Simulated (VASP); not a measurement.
## YHfF3: relaxation of cell and atoms with PBE

Crystal: YHfF3.

```
CELL_PARAMETERS angstrom
4.43473 0.00000 0.00000
0.00000 4.43473 0.00000
0.00000 0.00000 4.43473
ATOMIC_POSITIONS crystal
Y 0.50000 0.50000 0.50000
Hf 0.00000 0.00000 0.00000
F 0.50000 0.00000 0.00000
F 0.00000 0.50000 0.00000
F 0.00000 0.00000 0.50000
```

The cell comes from a database or a generator and needn't be the stable form of this composition.

```json
{
 "Program": "VASP 6.6.1",
 "Task": "relaxation of cell and atoms",
 "Functional": "PBE",
 "Potentials or basis": "VASP PAW PBE potentials, recommended",
 "Cutoff": "600 eV",
 "k mesh": "8 × 8 × 8",
 "Occupations": "gaussian, width 0.1 eV",
 "Spin": "no spin polarisation",
 "Dipole correction": "no",
 "Potential folders": "Y Y_sv, Hf Hf_pv, F F"
}
```

```yaml
Relaxed_volume: 16.99 Å³/atom
Relaxed_cell: a = 4.396 Å, b = 4.396 Å, c = 4.396 Å, α = 90.00°, β = 90.00°, γ = 90.00°
Space_group_after_relaxing: Pm-3m (No. 221)
Energy_gained_by_relaxing: 2.5 meV/atom
Ionic_steps: 3
Pressure_after_relaxing: 0.0 GPa
```

The path:
```
step  energy change (eV)  largest force (eV/Å)  pressure (GPa)  volume (Å³)
   1              0.0000                0.0000           -1.79        87.22
   2             -0.0125                0.0000            0.15        84.79
   3             -0.0126                0.0000            0.01        84.97
```

Final structure:
```
CELL_PARAMETERS angstrom
4.39630 0.00000 0.00000
0.00000 4.39630 0.00000
0.00000 0.00000 4.39630
ATOMIC_POSITIONS crystal
Y 0.50000 0.50000 0.50000
Hf 0.00000 0.00000 0.00000
F 0.50000 0.00000 0.00000
F 0.00000 0.50000 0.00000
F 0.00000 0.00000 0.50000
```

Levels at points of the mesh, in eV from the Fermi level:
```
           k point  band 19  band 20  band 21  band 22  band 23  band 24
(0.00, 0.00, 0.00)    -7.98    -2.88    -0.73    -0.73    -0.73    -0.51
(0.50, 0.00, 0.00)    -8.04    -0.66    -0.13    -0.03     0.24     0.62
(0.50, 0.50, 0.00)    -7.59    -0.16     0.15     0.15     0.25     1.31
(0.50, 0.50, 0.50)    -7.58     0.04     0.04     0.04     1.33     1.33
```

Run time: 5.7 min on 1 thread of AMD EPYC 7R13 Processor (Zen 3), with other jobs on the host, peak memory 0.27 GiB.

Caveat: the bands computed are all filled at some k points, so no gap is given. Spin-orbit coupling is left out, which matters for the levels of Hf.

Checking the settings:

The output of the VASP run above holds a warning:

```
Your highest band is occupied at some k-points! Unless you are
performing a calculation for an insulator or semiconductor, without
unoccupied bands, you have included TOO FEW BANDS!! Please increase
the parameter NBANDS in file INCAR to ensure that the highest band
is unoccupied at all k-points. It is always recommended to include
a few unoccupied bands to accelerate the convergence of
molecular-dynamics runs (even for insulators or semiconductors),
since the presence of unoccupied bands improves wavefunction
prediction and helps to suppress 'band-crossings'.
```

With 25 bands the highest one wasn't always empty. A run without an empty band can't tell whether further states should be occupied, and if they should, its results are off.

So the calculation was run again with this line in the INCAR, all else as before:

```
NBANDS = 35
```

The warning no longer appears.

|  | first run | second run |
| --- | --- | --- |
| relaxed volume per atom (Å³) | 16.99 | 16.99 |
| relaxed length of the first cell vector (Å) | 4.396 | 4.396 |

Here the values hardly move, which could only be known by checking.

Both runs used VASP 6.6.1, the later one in a build with local bug fixes. The second took 251 s on one core of an Intel Xeon Platinum 8375C, on a shared host.

The calculation was launched with:

```sh
cat potpaw_PBE.64/Y_sv/POTCAR potpaw_PBE.64/Hf_pv/POTCAR potpaw_PBE.64/F/POTCAR > POTCAR
mpirun -np 1 vasp_std > vasp.out
```
